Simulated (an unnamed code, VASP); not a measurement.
# Ru (Ru(0001) film of 4 layers): VASP beside the unnamed code

Aim: how closely do two programs agree when they are given the same cell, functional and k mesh? The cell is taken from a series of runs on this material, whose earlier steps may have relaxed, scaled, displaced or heated it; both programs get it as it stands.

Program: the unnamed code. Level of theory: plane waves, with VASP 6.6.1 beside it; PBEsol. Results are calculated unless marked as measured.

### 1. Starting point

The cell holds 4 atoms: 4 Ru. Cell: a = 2.654 Å, b = 2.654 Å, c = 36.894 Å, α = 90.0°, β = 90.0°, γ = 120.0°. It derives from Ru. Vacuum lies along c.

### 2. The unnamed code: zone-centre phonons, PBEsol

The unnamed code runs on its PAW soft_1 files.

Second derivatives magnify differences that forces hide, and they need a tight electronic threshold.

input.yaml reads:

```yaml
crystal:
  lattice:
    - [2.6543364707, 0.0, 0.0]
    - [-1.3271682353, 2.2987228138, 0.0]
    - [0.0, 0.0, 36.8936184257]
  atoms:
    - { symbol: Ru, position: [0.3333333333, 0.6666666667, 0.1524568267] }
    - { symbol: Ru, position: [0.6666666667, 0.3333333333, 0.2087845117] }
    - { symbol: Ru, position: [0.3333333333, 0.6666666667, 0.2668210469] }
    - { symbol: Ru, position: [0.6666666667, 0.3333333333, 0.3231487319] }
  periodic: [true, true, false]
kpoints:
  mp_grid: { grid: [8, 8, 1] }
hamiltonian:
  xc: pbesol
  pseudopotentials: { kind: paw, paw: { folder: soft_1 }, xc_functional: pbe }
scf:
  occupations: { method: methfessel_paxton, width: 0.2 }
output:
  eigenvalues: true
phonons:
  method: dfpt
  qmesh: [2, 2, 1]
  temperatures: { t_max: 1000, t_step: 50 }
  qpath:
    path:
      - [0.0, 0.0, 0.0]
      - [0.5, 0.0, 0.0]
      - [0.33333333, 0.33333333, 0.0]
      - [0.0, 0.0, 0.0]
    npoints: 10
```

On the command line:

```console
dft run input.yaml --threads 4 --pin off --max-ram 20480MiB --backend cpu --events-out ev --progress --plain --runs-dir out
```

Numbers of over 12 decimals in the logs are rounded to 6 here.

The program printed:

```text
Warning: crystal.symmetry: narrowed to the stabiliser of the run's FFT grids — unitary ops 12 → 6. A phonons.method: dfpt run fills in the rows of the dynamical matrix that it does not solve by its symmetry operations, which is exact only for operations that map its FFT grids onto themselves: filled in by any other, the frequencies could depend on the order in which like atoms are typed, or, by more than the grids' own error, on where the crystal sits among the grids' points. Excluded: 6 operations. The run can therefore solve more perturbations, solve them on more k-points, or both, and cost more. [rest of the remark cut]
Engine: dft, aarch64-unknown-linux-gnu
Pseudopotentials: kind: paw
Pseudopotential: Ru, paw, valence charge 16, recommended cutoff 420 eV (normal), soft_1/Ru.paw
Functional definition: PBEsol
  exchange = pbesol_x
  correlation = pbesol_c
Crystal: 4 atoms, lattice volume = 225.110 Å³
Basis set: ecut = 420 eV, 4497 PW (Γ), exchange–correlation on 36×36×500 points (8 copies of the dense FFT grid, shifted against one another)
Bands: 39, of which v1, the nominal top of the filled ones, is band 32 counted from 1 (31 counted from 0)
Symmetry: 12 space group operations
k-points: 10 of 64 (irreducible under 6 space group operations, time reversal used)
Non-local potential: Ru, projectors of the file, l = 0: 3, l = 1: 2, l = 2: 2, l = 3: 1
PAW form: soft (Blöchl's): semilocal exchange-correlation on the pseudo side does not see the compensation charge
PAW frozen core: Ru, regenerated for the run's functional, and the local potential with it (the file was generated under x = pbe(κ = 0.804, μ = 0.219515), c = pbe(β = 0.066725))
PAW one-centre angular grid: Ru, 590 points (default); XC on 64 Gauss nodes
Initial density: superposition of atomic densities (neutral atoms: chi_scale 0, normalization atom)
Initial wavefunctions: pseudopotential atomic-orbital guess
Functional: x = pbesol(κ = 0.804, μ = 0.123457), c = pbesol(β = 0.046)
SCF iter   1: F=—  HF=-23266.764202 eV  |F-HF|=—  |Δ(HF+E_count)|=         —  Δρ=6.10e-2  dr2=1.06e1  ethr=3.10e-3  ⟨swp⟩=15.4  Hψ=2959  notcnv=0
preconditioner: auto → LDOS  [metal: Δε(μ)=0.044 eV  Ē_g=5.514 eV  σ=0.200 eV  W_gap=0.18  n_scr=24 (ndim 8)  ℏωp=14.0 eV  f_vac=0.716  D(μ)=5.77/eV (n_scr^D=24)  β→1.0]
SCF iter   2: F=—  HF=-23266.047212 eV  |F-HF|=—  |Δ(HF+E_count)|=   7.17e-1  S|Δr|=    0.00e0  Δρ=5.61e-2  dr2=7.28e0  ethr=3.10e-3  ⟨swp⟩=15.4  Hψ=4997  notcnv=0  defer=12
automatic band count: the SCF goes on with 46 bands, as 39 were too few: they end inside the smearing window of the response
SCF iter   3: F=—  HF=-23263.887952 eV  |F-HF|=—  |Δ(HF+E_count)|=    2.16e0  S|Δr|=    0.00e0  Δρ=6.53e-3  dr2=3.14e-1  ethr=3.10e-3  ⟨swp⟩=4.3  Hψ=1373  notcnv=0  defer=39
SCF iter   4: F=—  HF=-23263.847915 eV  |F-HF|=—  |Δ(HF+E_count)|=   4.00e-2  S|Δr|=    0.00e0  Δρ=2.53e-3  dr2=3.86e-2  ethr=4.91e-4  ⟨swp⟩=3.7  Hψ=955  notcnv=0  defer=43
SCF iter   5: F=—  HF=-23263.843764 eV  |F-HF|=—  |Δ(HF+E_count)|=   4.15e-3  S|Δr|=    0.00e0  Δρ=1.06e-3  dr2=7.27e-3  ethr=6.03e-5  ⟨swp⟩=4.1  Hψ=991  notcnv=0  defer=43
SCF iter   6: F=—  HF=-23263.843484 eV  |F-HF|=—  |Δ(HF+E_count)|=   2.80e-4  S|Δr|=    0.00e0  Δρ=2.64e-4  dr2=1.06e-3  ethr=1.14e-5  ⟨swp⟩=3.3  Hψ=783  notcnv=0  defer=43
SCF iter   7: F=—  HF=-23263.843431 eV  |F-HF|=—  |Δ(HF+E_count)|=   5.33e-5  S|Δr|=    0.00e0  Δρ=1.11e-4  dr2=6.51e-5  ethr=1.66e-6  ⟨swp⟩=2.6  Hψ=703  notcnv=0  defer=43
SCF iter   8: F=—  HF=-23263.843467 eV  |F-HF|=—  |Δ(HF+E_count)|=   3.62e-5  S|Δr|=    0.00e0  Δρ=3.45e-5  dr2=7.43e-6  ethr=1.02e-7  ⟨swp⟩=3.2  Hψ=802  notcnv=0  defer=43
SCF iter   9: F=—  HF=-23263.843472 eV  |F-HF|=—  |Δ(HF+E_count)|=   4.76e-6  S|Δr|=    0.00e0  Δρ=1.38e-5  dr2=7.59e-7  ethr=1.16e-8  ⟨swp⟩=3.4  Hψ=900  notcnv=0  defer=43
SCF iter  10: F=—  HF=-23263.843413 eV  |F-HF|=—  |Δ(HF+E_count)|=   5.89e-5  S|Δr|=    0.00e0  Δρ=6.01e-6  dr2=2.08e-7  ethr=1.19e-9  ⟨swp⟩=4.2  Hψ=1009  notcnv=0  defer=43
SCF iter  11: F=—  HF=-23263.843413 eV  |F-HF|=—  |Δ(HF+E_count)|=   5.71e-9  S|Δr|=    0.00e0  Δρ=2.10e-6  dr2=1.69e-8  ethr=3.25e-10  ⟨swp⟩=2.4  Hψ=575  notcnv=0  defer=43
SCF iter  12: F=—  HF=-23263.843413 eV  |F-HF|=—  |Δ(HF+E_count)|=   3.47e-9  S|Δr|=    0.00e0  Δρ=3.95e-7  dr2=6.70e-10  ethr=2.65e-11  ⟨swp⟩=4.4  Hψ=1096  notcnv=0  defer=43
SCF iter  13: F=—  HF=-23263.843413 eV  |F-HF|=—  |Δ(HF+E_count)|=   4.69e-9  S|Δr|=    0.00e0  Δρ=1.58e-7  dr2=1.34e-10  ethr=1.05e-12  ⟨swp⟩=4.3  Hψ=991  notcnv=0  defer=43
SCF iter  14: F=—  HF=-23263.843413 eV  |F-HF|=—  |Δ(HF+E_count)|=  5.46e-10  S|Δr|=    0.00e0  Δρ=6.73e-8  dr2=1.13e-11  ethr=1.00e-12  ⟨swp⟩=30.7  Hψ=5086  notcnv=0
SCF iter  15: F=-23263.843413 eV  HF=-23263.843413 eV  |F-HF|=1.20e-10  |Δ(HF+E_count)|=  5.09e-10  S|Δr|=    0.00e0  Δρ=1.49e-8  dr2=4.88e-13  ethr=1.00e-12  ⟨swp⟩=11.8  Hψ=2718  notcnv=0
SCF 1 converged in 15 iterations: F = -23263.843413 eV  dr2 = 4.88e-13
  greatest PAW one-centre occupation: 1.000 electrons in one spin orbital (limit 2), on the Ru atom at site 2 (counted from 0), in its partial waves of l = 0
phonons: the bands overlap, so this run is a metal and interpolates without the dipole-dipole term. If the crystal is really an insulator or semiconductor, its LO-TO splitting is missing
NSCF: frozen V_eff on 10 k-points
NSCF: frozen V_eff on 21 k-points
DFPT response loops at q = (0, 0, 0) (fractional): preconditioner auto → none (partly filled bands, converged f_vac=0.720); β = 0.50; Broyden in place of MSR1
NSCF: frozen V_eff on 42 k-points
DFPT response loops at q = (0, -0.5, 0) (fractional): mixed as the last ones told, above
SCF converged after 15 iterations
Stability not checked: this state was not tested for a lower state beside it, because cold or Methfessel-Paxton smearing, or corrected tetrahedra, fill the levels in a way that the test cannot read (fill_not_monotonic; see scf.lower_state_search)
Free energy (F): -23263.843413 eV
Harris-Foulkes:  -23263.843413 eV  (|F-HF|=1.20e-10)
Internal energy: -23263.820619 eV  (E = F + TS)
E sigma→0 (E₀):  -23263.837714 eV
Entropy (-TS):   -0.022793 eV (-5.698 meV/atom)
Fermi energy:    -5.180906 eV
--- Per-component energies (eV) ---
  E_band       = -2046.642605
  E_kinetic    = 1841.390324
  E_local      = -398141.579336  (includes V_loc(G=0)·N_el)
  E_nonlocal   = 1661.706530
  E_hartree    = 197298.421016
  E_xc         = -675.178062
  E_vxc        = -856.447441  (∫ρ·V_xc dr)
  E_paw        = -13761.377640  (= ΣΔE_a)
  E_vpaw       = -1148.557270  (= ΣTr[D̂ρ^β])
  E_aug_tail   = 0.002432  (compensation charges beyond the density's cutoff)
  E_ewald      = 188511.780929
  E_core_change = 1.013187  (= ΣΔE_core)
  E_smearing   = -0.022793  (= −TS)
  E_closure    = 0.000000  (closes the sum)
  Σ components = -23263.843413   (vs F -23263.843413, Δ=0.00e0)
--- Band table (eV; the first three rows and the last of 10) ---
  k-point 0: bands = [... 28 lower, -7.3378, -7.3378, -7.1304, -6.0372, -6.0372, -5.2024, -5.0121, -5.0121, ... 10 higher]
  k-point 1: bands = [... 28 lower, -7.1034, -7.1002, -6.9264, -6.5146, -6.1104, -6.0335, -5.5305, -5.1358, ... 10 higher]
  k-point 2: bands = [... 28 lower, -6.9501, -6.9344, -6.2649, -5.9836, -5.7986, -5.2665, -5.2102, -5.0072, ... 10 higher]
  k-point 9: bands = [... 28 lower, -6.8708, -6.5336, -5.7461, -4.5257, -4.4574, -4.3485, -3.9124, -3.6739, ... 10 higher]
  ° read free of the cell's end (the report's vacuum.weakly_bound_levels)
--- Phonons (Γ-DFPT): 8 representative perturbations + reference (Σ response iterations 38) ---
  ASR residual: 1.199e-4 → 0.000e0 eV/Å²; symmetrization residual: 2.082e-4 eV/Å²
  The last average, over the group as it would stand without the narrowing to the FFT grids, took up to 6.969e-5 eV/Å² of the zone centre's force constants
  ASR residual per site (eV/Å²): 4.58e-5 1.20e-4 3.55e-5 1.17e-4
  Γ frequencies (cm⁻¹): 0.00 0.00 0.00 74.87 74.87 138.52 152.11 152.11 191.53 191.53 237.99 267.99
--- Phonons (arbitrary-q DFPT): 2 irreducible q on the 2×2×1 mesh ---
  q = [0.0000, 0.0000, 0.0000] (star 1, of the zone-centre solve; hermiticity 2.49e-5, symmetrization 2.77e-11, taken by the last average 4.18e-6): -0.00 0.00 0.00 74.87 74.87 138.52 152.11 152.11 191.53 191.53 237.99 267.99
  q = [0.0000, -0.5000, 0.0000] (star 3, 12 solved perturbations on 21 of 64 k-point pairs; hermiticity 2.48e-6, symmetrization 5.02e-10, taken by the last average 3.30e-6): 96.84 112.41 117.00 135.74 148.50 176.49 178.00 183.85 193.72 211.14 252.44 272.26
  sum rule: each row above includes the acoustic sum rule's correction from the zone centre's row sums; it moved no ω² by more than (0.57 cm⁻¹)²
  mesh force constants: q→R imaginary residual 9.24e-18; ASR residual 1.199e-4 → 0.000e0 eV/Å²; symmetrization residual 1.954e-14 eV/Å²
  interpolated dispersion: 31 rows × 12 modes
  density of states and harmonic sums: on the 28×28×1 q-mesh, interpolated from the force constants of a 2×2×1 supercell (no non-analytic term)
  largest difference from the sums on the solved wave vectors: F 1.56e-1 eV, S 2.20e-4 and C_V 6.43e-5 eV/K
  zero-point energy: 0.122269 eV/cell   skipped modes (ω ≤ 0): 3   left out of the sums: 3.19e-4 of the cell's modes: C_V's classical limit lies that fraction below 3 k_B per atom; for a crystal, a wire or a layer, F and S can be off by more, and a phonons.interpolated_qmesh denser along its periods is the remedy for the sampling
```

Wall time 2.5 min (4 threads of Arm Neoverse V1, shared host); peak memory 1.1 GiB.

The column dr2 measures how far the density is from self-consistency, as an energy; F and HF (Harris–Foulkes) agree once it is small.

(Continued in part 2 of 3.)

[Lines on the potential files, build, host, timing and source positions are cut from VASP's logs without a mark.]

[Logs are printed without paths, hosts, clocks, repeated set-up lines and the standing remarks that a program may print on its own settings, such as how far it seeks lower states.]

[Hosts, paths, dates, database ids (printed as entryN), source tags and the programs' standing remarks are cut or masked in the printed files.]

[VASP runs that did not converge can be left out without a line of their own.]
